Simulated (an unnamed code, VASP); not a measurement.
# Cross-check of InSe between VASP and the unnamed code, part 2 of 2

Aim: how closely do two programs agree when they are given the same cell, functional and k mesh? The cell is taken from a series of runs on this material, whose earlier steps may have relaxed, scaled, displaced or heated it; both programs get it as it stands.

VASP 6.6.1 and the unnamed code.

So far: The structure; VASP: G0W0 gap, r2SCAN.

## (3) the unnamed code: G0W0 gap, r2SCAN

Level of this step: the unnamed code beside VASP: G0W0 on Kohn-Sham DFT, plane waves, r2SCAN (unnamed code).

The unnamed code runs on its default PAW (the set named soft_2) files.

The same cell, functional and mesh now go to the unnamed code, which takes its cutoff from its data sets.

input.yaml

```yaml
crystal:
  lattice:
    - [2.0226939489, 1.1678028959, 8.6753663228]
    - [-2.0226939489, 1.1678028959, 8.6753663228]
    - [0.0, -2.3356057918, 8.6753663228]
  atoms:
    - { symbol: In, position: [0.0019069871, 0.0019069871, 0.0019069871] }
    - { symbol: In, position: [0.1094202754, 0.1094202754, 0.1094202754] }
    - { symbol: Se, position: [0.6202888209, 0.6202888209, 0.6202888209] }
    - { symbol: Se, position: [0.8243839166, 0.8243839166, 0.8243839166] }
kpoints:
  mp_grid: { grid: [4, 4, 4] }
hamiltonian:
  xc: r2scan
scf:
  occupations: { method: fixed }
gw:
  n_empty_bands: 367
  ecut_chi: 120
  qp_bands: [v2, c2]
  qp_kpoints: band_edges
  screening: { model: contour_deformation }
```

Command:

```sh
$ dft run input.yaml --threads 3 --pin off --max-ram 92160MiB --backend cuda --events-out ev --progress --plain --runs-dir out --devices 1 --max-vram 13GiB
```

Numbers of over 12 decimals in the logs are rounded to 6 here.

Output:

```text
GPUs: using 1 of 1 available (devices: 1).
Engine: dft, x86_64-unknown-linux-gnu
Pseudopotentials: kind: paw
Pseudopotential: In, paw, valence charge 13, recommended cutoff 500 eV (meta_gga), In.paw
Pseudopotential: Se, paw, valence charge 16, recommended cutoff 500 eV (meta_gga), Se.paw
Functional definition: r2SCAN
  parameter k0 = 0.174
  parameter k1 = 0.065
  parameter a1 = 4.9479
  exchange = r2scan_x(k0 = k0, k1 = k1, a1 = a1)
  correlation = r2scan_c
device memory: the entry about to start is reckoned to put 3.9 GiB on a device that reports 56.6 GiB free (of which the cap on the GPU budget leaves the run 13.0 GiB)
GPU FFT provider: cuFFT
GPU libraries: cuBLAS 13.8.2, cuFFT 12.4.0, cuSOLVER 12.3.4
Crystal: 4 atoms, lattice volume = 122.953 Å³
Basis set: ecut = 500 eV, 3175 PW (Γ), exchange–correlation on 288×288×288 points (64 copies of the dense FFT grid, shifted against one another)
Bands: 35, of which v1, the nominal top of the filled ones, is band 29 counted from 1 (28 counted from 0)
Symmetry: 6 space group operations
Space group: R3m (ITA 160), of the structure as read, at distance tolerance 5.0e-5 Å
k-points: 13 of 64 (time reversal used)
Non-local potential: In, projectors of the file, l = 0: 2, l = 1: 2, l = 2: 2, l = 3: 2
Non-local potential: Se, projectors of the file, l = 0: 2, l = 1: 2, l = 2: 3, l = 3: 1
PAW form: soft (Blöchl's): semilocal exchange-correlation on the pseudo side does not see the compensation charge
PAW frozen core: In, regenerated for the run's functional (the file was generated under x = pbe(κ = 0.804, μ = 0.219515), c = pbe(β = 0.066725))
PAW frozen core: Se, regenerated for the run's functional (the file was generated under x = pbe(κ = 0.804, μ = 0.219515), c = pbe(β = 0.066725))
PAW one-centre angular grid: In, 590 points (default); XC on 289 of its mesh's 2783 points in the sphere
PAW one-centre angular grid: Se, 590 points (default); XC on 160 Gauss nodes
Initial density: superposition of atomic densities (neutral atoms: chi_scale 0, normalization atom), corrected by the library's trained network
Initial wavefunctions: pseudopotential atomic-orbital guess
GPU buffer pool allocated for 373248 grid points (all kernels)
GPU transforms: local potential and band sums: pruned to the plane-wave sphere, on 72×72×72
Functional: x = r2scan, c = r2scan; τ floored in thin density (d = 2e-4 eV/Å³)
SCF iter   1: F=—  HF=-22182.542046 eV  |F-HF|=—  |Δ(HF+E_count)|=         —  Δρ=6.01e-3  dr2=4.38e-2  dr2_τ=1.55e-2  ethr=1.77e-3  ⟨swp⟩=4.8  Hψ=1635  notcnv=0  defer=52
preconditioner: auto → Resta (q_TF=auto, 2.407 Å⁻¹)  ε∞=3.0  [insulator: Δε(μ)=0.893 eV  Ē_g=14.738 eV  n_scr=30 (ndim 8)  ℏωp=20.6 eV  f_vac=0.127  ε∞_Penn≈3.0]
SCF iter   2: F=—  HF=-22182.552189 eV  |F-HF|=—  |Δ(HF+E_count)|=   1.01e-2  Δρ=2.51e-3  dr2=5.73e-3  dr2_τ=2.96e-4  ethr=7.56e-5  ⟨swp⟩=2.3  Hψ=854  notcnv=0  defer=52
SCF iter   3: F=—  HF=-22182.552497 eV  |F-HF|=—  |Δ(HF+E_count)|=   3.08e-4  Δρ=7.78e-4  dr2=7.46e-4  dr2_τ=2.39e-5  ethr=9.88e-6  ⟨swp⟩=2.6  Hψ=704  notcnv=0  defer=52
SCF iter   4: F=—  HF=-22182.552596 eV  |F-HF|=—  |Δ(HF+E_count)|=   9.90e-5  Δρ=2.04e-4  dr2=6.28e-5  dr2_τ=2.30e-6  ethr=1.29e-6  ⟨swp⟩=2.8  Hψ=802  notcnv=0  defer=52
SCF iter   5: F=—  HF=-22182.552609 eV  |F-HF|=—  |Δ(HF+E_count)|=   1.24e-5  Δρ=5.57e-5  dr2=4.74e-6  dr2_τ=1.31e-7  ethr=1.08e-7  ⟨swp⟩=2.8  Hψ=796  notcnv=0  defer=22
SCF iter   6: F=—  HF=-22182.552611 eV  |F-HF|=—  |Δ(HF+E_count)|=   2.30e-6  Δρ=1.44e-5  dr2=5.15e-7  dr2_τ=8.05e-9  ethr=8.18e-9  ⟨swp⟩=2.0  Hψ=670  notcnv=0  defer=24
SCF iter   7: F=-22182.552611 eV  HF=-22182.552611 eV  |F-HF|=2.41e-8  |Δ(HF+E_count)|=   1.99e-7  Δρ=4.93e-6  dr2=4.14e-8  dr2_τ=2.07e-9  ethr=1.72e-10  ⟨swp⟩=9.1  Hψ=1752  notcnv=0
SCF 1 converged in 7 iterations: F = -22182.552611 eV  dr2 = 4.14e-8
  greatest PAW one-centre occupation: 1.000 electrons in one spin orbital (limit 2), on the Se atom at site 3 (counted from 0), in its partial waves of l = 2
device memory: the entry about to start is reckoned to put 4.8 GiB on a device that reports 59.2 GiB free (of which the cap on the GPU budget leaves the run 13.0 GiB)
NSCF: frozen V_eff on 13 k-points
the band table was solved once the SCF had ended and its energy, with any forces and stress, was formed, with the checks that follow a solve (1787 applications of the Hamiltonian). They found nothing against the state; the energy, forces and stress were not computed again (output.eigenvalues in the input reference)
device memory: the entry about to start is reckoned to put 4.5 GiB on a device that reports 58.8 GiB free (of which the cap on the GPU budget leaves the run 13.0 GiB)
NSCF: frozen V_eff on 13 k-points
G₀W₀ screening: q 1/13
[... further progress lines ...]
device memory: the entry about to start is reckoned to put 0.8 GiB on a device that reports 45.8 GiB free (of which the cap on the GPU budget leaves the run 13.0 GiB)
NSCF: frozen V_eff on 1 k-points
device memory: the entry about to start is reckoned to put 0.8 GiB on a device that reports 45.8 GiB free (of which the cap on the GPU budget leaves the run 13.0 GiB)
NSCF: frozen V_eff on 1 k-points
device memory: the entry about to start is reckoned to put 0.8 GiB on a device that reports 44.7 GiB free (of which the cap on the GPU budget leaves the run 13.0 GiB)
NSCF: frozen V_eff on 1 k-points
SCF converged after 7 iterations
Free energy (F): -22182.552611 eV
Harris-Foulkes:  -22182.552611 eV  (|F-HF|=2.41e-8)
Internal energy: -22182.552611 eV  (E = F + TS)
E sigma→0 (E₀):  -22182.552611 eV
Fermi energy:    6.342538 eV
--- Per-component energies (eV) ---
  E_band       = -988.340519
  E_kinetic    = 722.478632
  E_local      = -8166.849480  (includes V_loc(G=0)·N_el)
  E_nonlocal   = -454.849524
  E_hartree    = 3761.230050
  E_xc         = -597.546786
  E_vxc        = -423.635277  (∫ρ·V_xc dr)
  E_paw        = -12219.791302  (= ΣΔE_a)
  E_vpaw       = -213.170777  (= ΣTr[D̂ρ^β])
  E_aug_tail   = -0.000401  (compensation charges beyond the density's cutoff)
  E_vtau       = 25.228864  (kinetic-family band-sum trace: ∫τ·v_τ [+ j·A + Jᵃ·Aᵃ] dr)
  E_ewald      = -5225.625351
  E_core_change = -1.598449  (= ΣΔE_core)
  E_smearing   = -0.000000  (= −TS)
  E_closure    = 0.000000  (closes the sum)
  Σ components = -22182.552611   (vs F -22182.552611, Δ=0.00e0)
--- Band table (eV; the first three rows and the last of 13) ---
  k-point 0: bands = [... 25 lower, 5.0913, 5.1065, 5.1088, 5.1088, 8.2131, 8.9035, 11.0308, 11.0308, ... 2 higher]
  k-point 1: bands = [... 25 lower, 4.2862, 4.5132, 4.5702, 5.4620, 8.7455, 8.9116, 10.9221, 11.0408, ... 2 higher]
  k-point 2: bands = [... 25 lower, 4.0736, 4.0936, 4.1340, 4.7234, 8.0016, 8.6228, 10.4736, 10.7463, ... 2 higher]
  k-point 12: bands = [... 25 lower, 5.0138, 5.1905, 5.1905, 6.3425, 7.2475, 8.9367, 10.9782, 10.9782, ... 2 higher]
--- G₀W₀: contour deformation, 7 samples at zero and on the imaginary axis and 1 off it, 64 q-points, 367 empty bands' worth ---
  eigenvalues of the whole cell's RPA ε∞ on this k-mesh (on a slab, of 1 + 4πα/V) = 7.6960, 7.6960, 7.9800; static W/v taken at q = 0 is 0.131272
  bands read: the sum over 396 bands ends inside a degenerate multiplet in 2 slots, whose members it reads at an even weight; the widest, k=7: bands 396 to 397 (counted from 1) at 1/2 each
  gw.qp_kpoints: band_edges: 8 of 13 stored k-points solved, in 1 pass; an edge of the gap read off the rows below is read off those points alone
    valence top: of the k-points left out ik 8 came nearest to being solved in a further pass, in band 29 (counted from 1, as in the quasiparticle table): it holds the edge there only if its correction is more favourable than any solved in that band by at least 0.633 eV; those differ by 0.125 eV
    conduction bottom: of the k-points left out ik 7 came nearest to being solved in a further pass, in band 30 (counted from 1, as in the quasiparticle table): it holds the edge there only if its correction is more favourable than any solved in that band by at least 0.543 eV; those differ by 0.174 eV
    ik  band        ε_KS         Σx   Σc(E_QP)       V_xc       Z   E_QP_lin       E_QP  E_QP is
     0    28      5.1088   -18.0567     1.7384   -15.8816  0.7624     4.6698     4.6720  root
     0    29      5.1088   -18.0567     1.7384   -15.8816  0.7624     4.6698     4.6720  root
     0    30      8.2131   -10.4466    -3.6066   -14.3026  0.7810     8.4634     8.4625  root
     0    31      8.9035    -8.1266    -3.8577   -12.0969  0.7948     9.0163     9.0160  root
     1    28      4.5702   -17.6324     1.8622   -15.3026  0.7568     4.0994     4.1025  root
     1    29      5.4620   -15.7592     1.2891   -13.9684  0.7689     4.9572     4.9604  root
     1    30      8.7455    -7.6278    -3.6817   -11.4605  0.7979     8.8966     8.8964  root
     1    31      8.9116    -9.6744    -3.7607   -13.7075  0.7852     9.1849     9.1840  root
     2    28      4.1340   -16.3833     2.0228   -13.8727  0.7352     3.6405     3.6463  root
     2    29      4.7234   -15.3850     1.4209   -13.4341  0.7651     4.1900     4.1934  root
     2    30      8.0016    -7.6139    -3.3631   -11.0786  0.8024     8.1032     8.1031  root
     2    31      8.6228    -9.5959    -3.7271   -13.5847  0.7868     8.8855     8.8846  root
     3    28      4.6673   -17.7844     1.8365   -15.4857  0.7585     4.2022     4.2050  root
     3    29      5.6279   -15.9499     1.2231   -14.2384  0.7719     5.1374     5.1396  root
     3    30      8.6260    -9.2205    -3.6500   -13.0988  0.7936     8.8547     8.8543  root
     3    31      8.9218    -8.0125    -3.7381   -11.9366  0.7919     9.1081     9.1077  root
     6    28      4.2690   -17.5748     1.9554   -15.1338  0.7538     3.7799     3.7834  root
     6    29      4.8710   -15.2561     1.3153   -13.4082  0.7698     4.3358     4.3384  root
     6    30      8.0297    -8.6601    -3.4687   -12.3068  0.8013     8.2078     8.2077  root
     6    31      8.5874    -8.6680    -3.5703   -12.4193  0.7881     8.7688     8.7684  root
     9    28      4.2129   -17.4936     1.9725   -15.0335  0.7526     3.7216     3.7253  root
     9    29      4.7548   -15.0773     1.3391   -13.2003  0.7678     4.2134     4.2169  root
     9    30      8.2235    -7.9645    -3.4398   -11.5306  0.7971     8.3499     8.3497  root
     9    31      8.3780    -9.2890    -3.5884   -13.1047  0.7933     8.6058     8.6053  root
    10    28      4.6913   -17.8156     1.8293   -15.5252  0.7589     4.2275     4.2301  root
    10    29      5.8318   -16.1776     1.1639   -14.5465  0.7736     5.3632     5.3644  root
    10    30      8.6890   -10.1891    -3.6862   -14.1509  0.7886     8.9652     8.9646  root
    10    31      9.0882    -7.3013    -3.7751   -11.2280  0.7914     9.2401     9.2397  root
    12    28      5.1905   -18.2055     1.7206   -16.0577  0.7634     4.7612     4.7632  root
    12    29      6.3425   -16.3385     0.8873   -15.0387  0.7783     5.9299     5.9301  root
    12    30      7.2475    -9.9422    -3.2428   -13.3219  0.8038     7.3844     7.3844  root
    12    31      8.9367    -7.9218    -3.9312   -11.9994  0.7971     9.0833     9.0830  root
```

Wall time 47 s (1 × NVIDIA H100 80GB HBM3 (shared by up to 6 runs) with 3 threads of AMD EPYC 7R13 (Zen 3), shared host); peak memory 2.7 GiB.

## (4) Side by side

Known differences besides the potentials themselves: VASP keeps PBE cores, the unnamed code makes them for the functional; fixed occupations in the unnamed code, narrow Gaussian smearing in VASP; the data sets hold 58 valence electrons in the unnamed code (on its default PAW (the set named soft_2) files) and 38 in VASP; the cutoff is 500 eV in the unnamed code and 300 eV in VASP; the unnamed code integrates over frequency by contour deformation, VASP on a grid of NOMEGA points; the unnamed code's G0W0 levels solve the quasiparticle equation, VASP's are linearised. Total energies have different zeros and are not compared.

Compared:

```tsv
quantity	unnamed code	VASP	difference
G0W0 gap on the mesh (eV)	1.45	1.41	+0.04
Kohn-Sham gap under it (eV)	0.90	0.88	+0.02
```

## (5) Summary of results

| Item | Value |
| --- | --- |
| difference in G0W0 gap on the mesh (G0W0 gap, r2SCAN) | 0.043 eV |

In words: The difference in G0W0 gap on the mesh is 0.043 eV (G0W0 gap, r2SCAN). The data sets hold unlike numbers of valence electrons (58 in the unnamed code and 38 in VASP), so part of the differences comes from the potentials. How closely two codes agree says nothing of how well the functional describes the real material.

[Lines on the potential files, build, host, timing and source positions are cut from VASP's logs without a mark.]

[Logs are printed without paths, hosts, clocks, repeated set-up lines and the standing remarks that a program may print on its own settings, such as how far it seeks lower states.]

[Hosts, paths, dates, database ids (printed as entryN), source tags and the programs' standing remarks are cut or masked in the printed files.]
